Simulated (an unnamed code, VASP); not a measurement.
# Two plane-wave programs on Se

Contents of INCAR:

```
SYSTEM = Se
PREC = Accurate ; ENCUT = 600
EDIFF = 1E-7 ; ISMEAR = 0
SIGMA = 0.1 ; LREAL = .False.
LASPH = .True. ; NELM = 60
ALGO = Normal ; ISIF = 3
LWAVE = .False. ; LCHARG = .False.
GGA = PE ; IBRION = 2
NSW = 90 ; EDIFFG = -0.04
```

KPOINTS

```
regular mesh
0
Gamma
  4 4 8
  0 0 0
```

POSCAR

```
Se
1.0
    6.5276953700      0.0000000000      0.0000000000
    0.0000000000      6.5276953700      0.0000000000
    0.0000000000      0.0000000000      2.3936046700
Se
6
Direct
    0.1767953900      0.3232046100      0.0000000000
    0.3232046100      0.8232046100      0.0000000000
    0.8232046100      0.6767953900      0.0000000000
    0.6767953900      0.1767953900      0.0000000000
    0.0000000000      0.0000000000      0.0000000000
    0.5000000000      0.5000000000      0.0000000000
```

Input for the unnamed code:

```yaml
crystal:
  lattice:
    - [6.52769537, 0.0, 0.0]
    - [0.0, 6.52769537, 0.0]
    - [0.0, 0.0, 2.39360467]
  atoms:
    - { symbol: Se, position: [0.17679539, 0.32320461, 0.0] }
    - { symbol: Se, position: [0.32320461, 0.82320461, 0.0] }
    - { symbol: Se, position: [0.82320461, 0.67679539, 0.0] }
    - { symbol: Se, position: [0.67679539, 0.17679539, 0.0] }
    - { symbol: Se, position: [0.0, 0.0, 0.0] }
    - { symbol: Se, position: [0.5, 0.5, 0.0] }
basis:
  ecutwfc: 420
kpoints:
  mp_grid: { grid: [4, 4, 8] }
hamiltonian:
  xc: pbe
scf:
  occupations: { method: gaussian, width: 0.1 }
  lower_state_search: "off"
output:
  forces: true
  stress: true
  eigenvalues: true
relax:
  adjacent_minimum: "off"
  f_tol: 0.04
  max_steps: 70
  cell: { stress_tol: 0.4 }
```

Alike in both runs: task relaxation of cell and atoms; functional PBE; k mesh 4 × 4 × 8; occupations gaussian, width 0.1 eV; no spin polarisation.

|  | VASP | unnamed code |
| --- | --- | --- |
| version | VASP 6.6.1 | unnamed code |
| potentials or method | VASP PAW PBE potentials, release 64 (Se), cutoff 600 eV | scalar-relativistic, plane waves, PAW |
| valence electrons in the cell | 36 | 96 |

|  | VASP | unnamed code | unnamed code less VASP |
| --- | --- | --- | --- |
| gap on the k mesh at the Fermi level, each at its own relaxed structure (eV) | none | none | - |
| relaxed volume (Å³/atom) | 25.21 | 24.48 | -0.730 |
| relaxed length of the cell vector where the two differ most in proportion (Å) | 7.490 | 7.387 | -0.1032 |

A gap of «none» marks a metal or a gap that the smearing closes. VASP's potentials hold 36 valence electrons a cell and the unnamed code's 96, so a difference there can come from the potentials and not from the codes.

Noted on VASP's run: the volume moved by over 15 %; too few bands were computed for a metal, which may touch its energy and stress.

How long it took:

- unnamed code: 129 s of wall time on 1 thread of an Arm Neoverse V1, started by `dft run input.yaml --threads 1 --pin off --max-ram 2560MiB --backend cpu --events-out ev --progress --plain --runs-dir out`.

Each run was timed once on a host shared with other jobs, which can slow it. The unnamed code's time covers its whole relaxation, of 10 steps. The unnamed code was a development build. These times show the scale of the cost.

Refining the calculation:

The output of the VASP run above holds a warning:

```
Your highest band is occupied at some k-points! Unless you are
performing a calculation for an insulator or semiconductor, without
unoccupied bands, you have included TOO FEW BANDS!! Please increase
the parameter NBANDS in file INCAR to ensure that the highest band
is unoccupied at all k-points. It is always recommended to include
a few unoccupied bands to accelerate the convergence of
molecular-dynamics runs (even for insulators or semiconductors),
since the presence of unoccupied bands improves wavefunction
prediction and helps to suppress 'band-crossings'.
```

With 22 bands the highest one wasn't always empty. A run without an empty band can't tell whether further states should be occupied, and if they should, its results are off.

So the calculation was run again with this line in the INCAR, all else as before:

```
NBANDS = 31
```

The warning no longer appears.

|  | first run | second run |
| --- | --- | --- |
| relaxed volume per atom (Å³) | 25.21 | 25.21 |
| relaxed length of the first cell vector (Å) | 7.490 | 7.490 |

Here the values hardly move, which could only be known by checking.

Both runs used VASP 6.6.1, the later one in a build with local bug fixes.
